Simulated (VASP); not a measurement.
A run of VASP 6.6.1 is set up as follows.

File POSCAR:

```
SiC
1.0
    0.0000000000      2.1790000000      2.1790000000
    2.1790000000      0.0000000000      2.1790000000
    2.1790000000      2.1790000000      0.0000000000
Si C
1 1
Direct
    0.0000000000      0.0000000000      0.0000000000
    0.2500000000      0.2500000000      0.2500000000
```

Contents of INCAR.step1:

```
SYSTEM = SiC
PREC = Accurate
ENCUT = 500
EDIFF = 1E-8
ISMEAR = 0
SIGMA = 0.01
LREAL = .False.
LASPH = .True.
NELM = 60
ALGO = Normal
LWAVE = .True.
LCHARG = .False.
GGA = PE
```

Contents of INCAR.step2:

```
SYSTEM = SiC
PREC = Accurate
ENCUT = 500
EDIFF = 1E-8
ISMEAR = 0
SIGMA = 0.01
LREAL = .False.
LASPH = .True.
NELM = 1
ALGO = Exact
LWAVE = .True.
LCHARG = .False.
GGA = PE
NBANDS = 404
LOPTICS = .True.
ISTART = 1
```

Contents of INCAR.step3:

```
SYSTEM = SiC
PREC = Accurate
ENCUT = 500
EDIFF = 1E-8
ISMEAR = 0
SIGMA = 0.01
LREAL = .False.
LASPH = .True.
ALGO = EVGW0
LWAVE = .False.
LCHARG = .False.
GGA = PE
NELMGW = 1
NBANDS = 404
ENCUTGW = 200
NOMEGA = 48
PRECFOCK = Fast
ISTART = 1
NBANDSGW = 12
```

Contents of KPOINTS:

```
regular mesh
0
Gamma
  2 2 2
  0 0 0
```

Potentials or basis: VASP PAW PBE potentials, release 64 (Si_GW, C_GW).

Command:

```bash
$ cat potpaw_PBE.64/Si_GW/POTCAR potpaw_PBE.64/C_GW/POTCAR > POTCAR
$ cp INCAR.step1 INCAR
$ mpirun -np 1 vasp_std > vasp.out
$ cp INCAR.step2 INCAR
$ mpirun -np 1 vasp_std > vasp.out
$ cp INCAR.step3 INCAR
$ mpirun -np 1 vasp_std > vasp.out
```

Task: Predict the quasiparticle gap.

Result: 1.59 eV.

Task: Predict the least direct quasiparticle gap.

Result: 5.11 eV.

Task: Estimate the least direct gap of the starting levels on the mesh.

Result: 4.30 eV.

Caveat: the k points lie up to 1.25 Å⁻¹ apart; screening cutoff and mesh are small and nothing is extrapolated, so the quasiparticle values aren't converged.

Timing: the VASP run behind this (2 atoms in its input) took 14 s of wall time on one MPI rank of AMD EPYC 9R45 (Zen 5). The host was shared with other jobs.

Checking the settings:

There is a warning in the output of the VASP run above:

```
Automatic setting of frequency mesh for GW failed. Frequency mesh
properly not suitable for determining QP energies. Consider
increasing number of kpoints.
```

The frequency grid, with NOMEGA = 48 and OMEGAMAX left to VASP, is too coarse for a Kohn–Sham gap of 0.94 eV. The warning speaks of k-points, but it appears when OMEGAMAX/NOMEGA is more than about half the Kohn–Sham gap, and a denser frequency grid ends it on the same k mesh.

So the calculation was run again with these lines in the INCAR, and nothing else changed:

```
NOMEGA = 96
OMEGAMAX = 30
```

The warning no longer appears. A third run, with NOMEGA = 192, tests whether that is enough.

|  | first run | second run | third run |
| --- | --- | --- | --- |
| quasiparticle gap (eV) | 1.59 | 1.54 | 1.64 |
| least direct quasiparticle gap (eV) | 5.11 | 5.11 | 5.13 |

The gap is not yet settled: the two finer grids differ by 0.10 eV. VASP's default broadening (CSHIFT) shrinks with the grid's spacing, so finer grids also sharpen the poles, and the three values, 1.54 to 1.64 eV, show the uncertainty from this source. The k mesh, the bands and the response cutoff are unchanged, so this says nothing about their convergence.

All runs used VASP 6.6.1, the later ones in a build with local bug fixes that don't change this comparison. The second took 10 s on one core of an Intel Xeon 6975P-C, on a shared host.
